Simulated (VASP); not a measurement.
Here is a VASP 6.6.1 calculation.

INCAR

```
ALGO     = Normal         # electronic algorithm
EDIFF    = 1E-7           # SCF threshold, eV
EDIFFG   = -0.04          # ionic threshold
ENCUT    = 750            # plane-wave cutoff, eV
GGA      = PE             # functional
GGA_COMPAT= F            
IBRION   = 2              # ionic algorithm
ISIF     = 3              # what is computed and relaxed
ISMEAR   = 0              # smearing method
LASPH    = T              # aspherical terms in the spheres
LCHARG   = F              # write CHGCAR
LREAL    = F              # projectors in reciprocal space
LWAVE    = F              # write WAVECAR
NELM     = 120            # most SCF steps
NELMIN   = 4            
NSW      = 90             # ionic steps
PREC     = Accurate       # precision mode
SIGMA    = 0.1            # smearing width, eV
```

Contents of KPOINTS:

```
k-points
0
Gamma
  4 4 4
```

POSCAR

```
NaLiAlCl4
1.0
    0.0000000000      4.3723435000      4.3723435000
    4.3723435000      0.0000000000      4.3723435000
    4.3723435000      4.3723435000      0.0000000000
Na Li Al Cl
1 1 1 4
Direct
    0.0000000000      0.0000000000      0.0000000000
    0.2500000000      0.2500000000      0.2500000000
    0.5000000000      0.5000000000      0.5000000000
    0.3757583900      0.8727248200      0.3757583900
    0.3757583900      0.3757583900      0.3757583900
    0.8727248200      0.3757583900      0.3757583900
    0.3757583900      0.3757583900      0.8727248200
```

Potentials or basis: VASP PAW PBE potentials, release 64 (Na_sv, Li_sv, Al, Cl).

The run is started by

```sh
$ cat potpaw_PBE.64/Na_sv/POTCAR potpaw_PBE.64/Li_sv/POTCAR potpaw_PBE.64/Al/POTCAR potpaw_PBE.64/Cl/POTCAR > POTCAR
$ mpirun -np 1 vasp_std > vasp.out
```

(1) What does it give for the relaxed volume?

(2) Estimate the relaxed cell.

(3) Estimate the band gap on the k mesh.

(4) Estimate the space group after relaxing (to 0.1 Å).

Answers

(1) 36.30 Å³/atom.

(2) a = 7.109 Å, b = 7.109 Å, c = 7.109 Å, α = 60.00°, β = 60.00°, γ = 60.00°.

(3) zero (an odd number of electrons rules out a gap without spin polarisation).

(4) F-43m (No. 216).

Caveat: the cutoff is under 1.25 times the usual one of these potentials, so pressure, stress and relaxed cells hold a basis-set (Pulay) error; the volume moved by over 15 % at a fixed basis, so the end points are rough; an odd number of electrons without spin polarisation forces a metal; a magnetic or distorted state may lie lower.

Refining the calculation:

A setting needs another look in the VASP run above. ENCUT = 750 eV leaves little margin over the default cutoff (ENMAX) of the Na_sv potential. An incomplete basis shows most in the stress, where it acts as a false pressure (Pulay stress), and so also in a relaxed cell. The usual choice for stresses is about 1.3 times the largest ENMAX.

So the calculation was run again with this line in the INCAR, all else as before:

```
ENCUT = 840
```

|  | first run | second run |
| --- | --- | --- |
| relaxed volume per atom (Å³) | 36.30 | 38.79 |
| relaxed length of the first cell vector (Å) | 7.109 | 7.268 |

With the change the relaxed volume per atom grows by 2.49 Å³ (6.9 %). As far as this setting goes, the second run's values are the better ones. But the second run ends far from its input cell, whose plane waves it kept, so it should be relaxed again from there. The other settings and the input cell are as before, and weren't tested.

Both runs used VASP 6.6.1, the later one in a build with local bug fixes that don't change this comparison. The second took 8.6 min on one core of an Intel Xeon 6975P-C, on a shared host.
